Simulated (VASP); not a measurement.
# MgCdO (P4/mmm) in VASP: a series of runs

The runs below take MgCdO through single point, relaxation of cell and atoms, with PBE.

Everything below comes from runs of VASP 6.6.1. Logs are shortened: lines on timing, memory, paths and dates and some standing lists are left out, and cuts for length are marked.

**1. The cell of the first run**

Symmetry: P4/mmm, No. 123, tetragonal system. The conventional cell has a = 3.166 Å, b = 3.166 Å, c = 6.889 Å, α = 90.00°, β = 90.00°, γ = 90.00°. Mg (site symmetry 4/mmm) has 4 Mg at 3.17 Å and 2 Cd at 3.44 Å and 8 O at 4.11 Å within 4.2 Å. Cd (site symmetry 4/mmm) has 4 O at 2.24 Å within 3.0 Å. O (site symmetry 4/mmm) has 4 Cd at 2.24 Å within 3.0 Å.

**2. Single point, PBE**

File INCAR:

```
  ALGO = Normal
  EDIFF = 1E-6
  ENCUT = 520
  GGA = PE
  ISIF = 2
  ISMEAR = 0
  LASPH = True
  LCHARG = False
  LREAL = False
  LWAVE = False
  NBANDS = 17
  NELM = 60
  PREC = Accurate
  SIGMA = 0.1
```

File KPOINTS:

```
k-points
0
Gamma
  14 14 8
```

File POSCAR:

```
MgCdO
1.0
    3.1662189195      0.0000000000      0.0000000000
    0.0000000000      3.1662189195      0.0000000000
    0.0000000000      0.0000000000      6.8890454775
Mg Cd O
1 1 1
Direct
    0.0000000000      0.0000000000      0.5000000000
    0.0000000000      0.0000000000      0.0000000000
    0.5000000000      0.5000000000      0.0000000000
```

Potentials or basis: VASP PAW PBE potentials, release 64 (Mg, Cd, O).

On the command line:

```bash
$ cat potpaw_PBE.64/Mg/POTCAR potpaw_PBE.64/Cd/POTCAR potpaw_PBE.64/O/POTCAR > POTCAR
$ mpirun -np 1 vasp_std > vasp.out
```

OUTCAR:

```text
EDIFF = 1E-6
   ENCUT = 520
   GGA = PE
   ISIF = 2
   ISMEAR = 0
   LASPH = True
   LREAL = False
   NELM = 60
   PREC = Accurate

 ion  position               nearest neighbor table
   1  0.000  0.000  0.500-   2 3.44   2 3.44
   2  0.000  0.000  0.000-   3 2.24   3 2.24   3 2.24   3 2.24   1 3.44   1 3.44
   3  0.500  0.500  0.000-   2 2.24   2 2.24   2 2.24   2 2.24

  LATTYP: Found a simple tetragonal cell.
 ALAT       =     3.1662189195
 C/A-ratio  =     2.1757956896

  Lattice vectors:

 A1 = (   3.1662189195,   0.0000000000,   0.0000000000)
 A2 = (   0.0000000000,   3.1662189195,   0.0000000000)
 A3 = (   0.0000000000,   0.0000000000,   6.8890454775)

Analysis of symmetry for initial positions (statically):
=====================================================================
 Subroutine PRICEL returns:
 Original cell was already a primitive cell.

 Routine SETGRP: Setting up the symmetry group for a
 simple tetragonal supercell.

 Subroutine GETGRP returns: Found 16 space group operations
 (whereof 16 operations were pure point group operations)
 out of a pool of 16 trial point group operations.

The static configuration has the point symmetry D_4h.

Analysis of symmetry for dynamics (positions and initial velocities):
=====================================================================
 Subroutine PRICEL returns:
 Original cell was already a primitive cell.

 Routine SETGRP: Setting up the symmetry group for a
 simple tetragonal supercell.

 Subroutine GETGRP returns: Found 16 space group operations
 (whereof 16 operations were pure point group operations)
 out of a pool of 16 trial point group operations.

The dynamic configuration has the point symmetry D_4h.

 Subroutine INISYM returns: Found 16 space group operations
 (whereof 16 operations are pure point group operations),
 and found     1 'primitive' translations

----------------------------------------------------------------------------------------

                                     Primitive cell

  volume of cell :      69.0623

  direct lattice vectors                    reciprocal lattice vectors
     3.166218919  0.000000000  0.000000000     0.315834131  0.000000000  0.000000000
     0.000000000  3.166218919  0.000000000     0.000000000  0.315834131  0.000000000
     0.000000000  0.000000000  6.889045477     0.000000000  0.000000000  0.145157991

  length of vectors
     3.166218919  3.166218919  6.889045477     0.315834131  0.315834131  0.145157991

  position of ions in fractional coordinates (direct lattice)
     0.000000000  0.000000000  0.500000000
     0.000000000  0.000000000  0.000000000
     0.500000000  0.500000000  0.000000000

  ion indices of the primitive-cell ions
   primitive index   ion index
                 1           1
                 2           2
                 3           3

----------------------------------------------------------------------------------------

 KPOINTS: k-points

Automatic generation of k-mesh.
 Grid dimensions read from file:
 generate k-points for:   14   14    8

 Generating k-lattice:

  Cartesian coordinates                     Fractional coordinates (reciprocal lattice)
     0.022559581  0.000000000  0.000000000     0.071428571  0.000000000  0.000000000
     0.000000000  0.022559581  0.000000000     0.000000000  0.071428571  0.000000000
     0.000000000  0.000000000  0.018144749     0.000000000  0.000000000  0.125000000

  Length of vectors
     0.022559581  0.022559581  0.018144749

  Shift w.r.t. Gamma in fractional coordinates (k-lattice)
     0.000000000  0.000000000  0.000000000

 Subroutine IBZKPT returns following result:
 ===========================================

 Found    180 irreducible k-points:

 Following reciprocal coordinates:
            Coordinates               Weight
  0.000000  0.000000  0.000000      1.000000
  0.071429  0.000000  0.000000      4.000000
  0.142857  0.000000  0.000000      4.000000
  0.214286  0.000000  0.000000      4.000000
  0.285714  0.000000  0.000000      4.000000
  0.357143  0.000000  0.000000      4.000000
[... 16 lines left out ...]
  0.285714  0.214286  0.000000      8.000000
  0.357143  0.214286  0.000000      8.000000
 [... further k-points ...]
   k-points           NKPTS =    180   k-points in BZ     NKDIM =    180   number of bands    NBANDS=     17
   number of dos      NEDOS =    301   number of ions     NIONS =      3
   total plane-waves  NPLWV =  31104
   dimension x,y,z NGX =    24 NGY =   24 NGZ =   54
   dimension x,y,z NGXF=    48 NGYF=   48 NGZF=  108
   ions per type =               1   1   1
   NGX,Y,Z   is equivalent  to a cutoff of  12.60, 12.60, 13.03 a.u.
   NGXF,Y,Z  is equivalent  to a cutoff of  25.20, 25.20, 26.06 a.u.
 SYSTEM =  unknown system
   PREC   = accura    normal or accurate (medium, high low for compatibility)
   ISTART =      0    job   : 0-new  1-cont  2-samecut
   ICHARG =      2    charge: 1-file 2-atom 10-const
   ISPIN  =      1    spin polarized calculation?
   LNONCOLLINEAR =      F non collinear calculations
   LSORBIT =      F    spin-orbit coupling
   LASPH  =      T    aspherical Exc in radial PAW
   ENCUT  =  520.0 eV  38.22 Ry    6.18 a.u.   5.89  5.89 12.81*2*pi/ulx,y,z
   NELM   =     60;   NELMIN=  2; NELMDL= -5     # of ELM steps
   EDIFF  = 0.1E-05   stopping-criterion for ELM
   LREAL  =      F    real-space projection
   EDIFFG = 0.1E-04   stopping-criterion for IOM
   NSW    =      0    number of steps for IOM
   IBRION =     -1    ionic relax: 0-MD 1-quasi-New 2-CG
   NFREE  =      0    steps in history (QN), initial steepest desc. (CG)
   ISIF   =      2    stress and relaxation
   ISYM   =      2    0-nonsym 1-usesym 2-fastsym
   POTIM  = 0.5000    time-step for ionic-motion
   TEBEG  =    0.0;   TEEND  =   0.0 temperature during run
   PSTRESS=    0.0 pullay stress
   NELECT =      20.0000    total number of electrons
   NUPDOWN=      -1.0000    fix difference up-down
   EMIN   =  10.00;   EMAX   =-10.00  energy-range for DOS
   EFERMI =   0.00;   METHOD = LEGACY
   ISMEAR =     0;   SIGMA  =   0.10  broadening in eV -4-tet -1-fermi 0-gaus
   EFERMI_NEDOS =   21; number of points for ismear=-14 and -15
   IALGO  =     38    algorithm
   IMIX   =      4    mixing-type and parameters
     AMIX     =   0.40;   BMIX     =  1.00
     AMIX_MAG =   1.60;   BMIX_MAG =  1.00
  volume/ion in A,a.u.               =      23.02       155.35
  Fermi-wavevector in a.u.,A,eV,Ry     =   1.083107  2.046775 15.961264  1.173120
  Thomas-Fermi vector in A             =   2.219164
   LORBIT       =      0    0 simple, 1 ext, 2 COOP (PROOUT), +10 PAW based schemes
   GGA     = PE    functional components
   LHFCALC =     F    Hartree Fock is set to
   AEXX    =    0.0000 exact exchange contribution
   IVDW    =     0    specifies the selected vdW correction
   LEPSILON=     F    determine dielectric tensor
   LRPA    =     F    only Hartree local field effects (RPA)
 non-spin polarized calculation
 Gauss-broadening in eV      SIGMA  =   0.10
  energy-cutoff  :      520.00
  volume of cell :       69.06
 maximum number of plane-waves:      1904
 NGX is ok and might be reduce to    24
   NGX = 11   NGY = 11   NGZ = 25

 number of electron      20.0000007 magnetization

 Free energy of the ion-electron system (eV)
  ---------------------------------------------------
  ext. energy  EPLUGINS =         0.00000000
  ---------------------------------------------------
  free energy    TOTEN  =        -8.03996596 eV

  energy without entropy =       -8.03679223  energy(sigma->0) =       -8.03837909

 E-fermi :   1.1755     XC(G=0):  -8.5589

 val. band max:        1.1680768711   @ k =   0.1429   0.0714   0.2500
 cond. band min:       1.1868179819   @ k =   0.5000   0.1429   0.5000
 fundamental gap:      0.0187411108
 Fermi energy:         1.1755092011

 k-point     1 :       0.0000    0.0000    0.0000
  band No.  band energies     occupation
      1     -16.8441      2.00000
      2      -7.2052      2.00000
      3      -6.8223      2.00000
      4      -6.5982      2.00000
      5      -6.5982      2.00000
      6      -6.3271      2.00000
[... 9 lines left out ...]
     16      10.6873      0.00000
     17      10.6873      0.00000

 k-point     2 :       0.0714    0.0000    0.0000
  band No.  band energies     occupation
      1     -16.8178      2.00000
      2      -7.1939      2.00000
      3      -6.8313      2.00000
      4      -6.6316      2.00000
      5      -6.5963      2.00000
      6      -6.4005      2.00000
[... 9 lines left out ...]
     16      10.7476      0.00000
     17      11.2434      0.00000

 k-point     3 :       0.1429    0.0000    0.0000
  band No.  band energies     occupation
      1     -16.7429      2.00000
      2      -7.1863      2.00000
      3      -6.8421      2.00000
      4      -6.7210      2.00000
      5      -6.5909      2.00000
      6      -6.5909      2.00000
[... 9 lines left out ...]
     16      10.9276      0.00000
     17      11.6737      0.00000

 k-point     4 :       0.2143    0.0000    0.0000
  band No.  band energies     occupation
      1     -16.6312      2.00000
      2      -7.2524      2.00000
      3      -6.8409      2.00000
      4      -6.8349      2.00000
      5      -6.8066      2.00000
      6      -6.5832      2.00000
[... 9 lines left out ...]
     16      10.9282      0.00000
     17      11.1066      0.00000
[... 343 lines left out ...]
      1     -16.5134      2.00000
      2      -7.3372      2.00000
      3      -6.9320      2.00000
      4      -6.8507      2.00000
      5      -6.7196      2.00000
      6      -6.5750      2.00000
[... 9 lines left out ...]
     16      10.1371      0.00000
     17      10.9785      0.00000

 k-point    23 :       0.2857    0.2143    0.0000
  band No.  band energies     occupation
      1     -16.4451      2.00000
      2      -7.3987      2.00000
      3      -6.9161      2.00000
      4      -6.8383      2.00000
      5      -6.7296      2.00000
      6      -6.5584      2.00000
[... 9 lines left out ...]
     16      10.0902      0.00000
     17      10.1622      0.00000

 k-point    24 :       0.3571    0.2143    0.0000
  band No.  band energies     occupation
      1     -16.3829      2.00000
      2      -7.4042      2.00000
      3      -6.9915      2.00000
      4      -6.8176      2.00000
      5      -6.7177      2.00000
      6      -6.5261      2.00000
[... 9 lines left out ...]
     16       9.0533      0.00000
     17      10.6609      0.00000

 [... further k-points ...]
[... 5 lines left out ...]
  --------------------------------------------------------------------------------------
  -------------------------------------------------------------------------------------
  Total        0.3613463      0.3613463     -0.0054615      0.0000000     -0.0000000      0.0000000
  in kB        8.3828803      8.3828803     -0.1267003      0.0000000     -0.0000000      0.0000000
  external PRESSURE =       5.5463534 kB  Pullay stress =       0.0000000 kB

 VOLUME and BASIS-vectors are now :
 -----------------------------------------------------------------------------
  energy-cutoff  :      520.00
  volume of cell :       69.06
      direct lattice vectors                 reciprocal lattice vectors
     3.166218919  0.000000000  0.000000000     0.315834131  0.000000000  0.000000000
     0.000000000  3.166218919  0.000000000     0.000000000  0.315834131  0.000000000
     0.000000000  0.000000000  6.889045477     0.000000000  0.000000000  0.145157991

 POSITION                                       TOTAL-FORCE (eV/Angst)
 -----------------------------------------------------------------------------------
      0.00000      0.00000      3.44452         0.000000      0.000000      0.000000
      0.00000      0.00000      0.00000         0.000000      0.000000      0.000000
      1.58311      1.58311      0.00000         0.000000      0.000000      0.000000
 -----------------------------------------------------------------------------------
    total drift:                                0.000000     -0.000000     -0.000000

  FREE ENERGIE OF THE ION-ELECTRON SYSTEM (eV)
  ---------------------------------------------------
  free  energy   TOTEN  =        -8.0399659578 eV

  energy  without entropy=       -8.0367922261  energy(sigma->0) =       -8.03837909
```

Run time: 73 s. Hardware: 1 thread of Intel Xeon Platinum 8559C (Emerald Rapids), shared host; peak memory 0.36 GiB.

Results:

```
Free energy            : -8.0400 eV
Pressure               : 0.6 GPa
Band gap on the k mesh : zero (band 10 reaches 3.08 eV, above the bottom of band 11 at -0.56 eV)
```

Stress tensor (GPa, compression positive):
```
 0.84  0.00  0.00
 0.00  0.84  0.00
 0.00  0.00 -0.01
```

[end of part 1 of 3]

The «fundamental gap» in VASP's log is the distance between the sampled levels on either side of the Fermi energy, which even a metal has on a finite mesh.
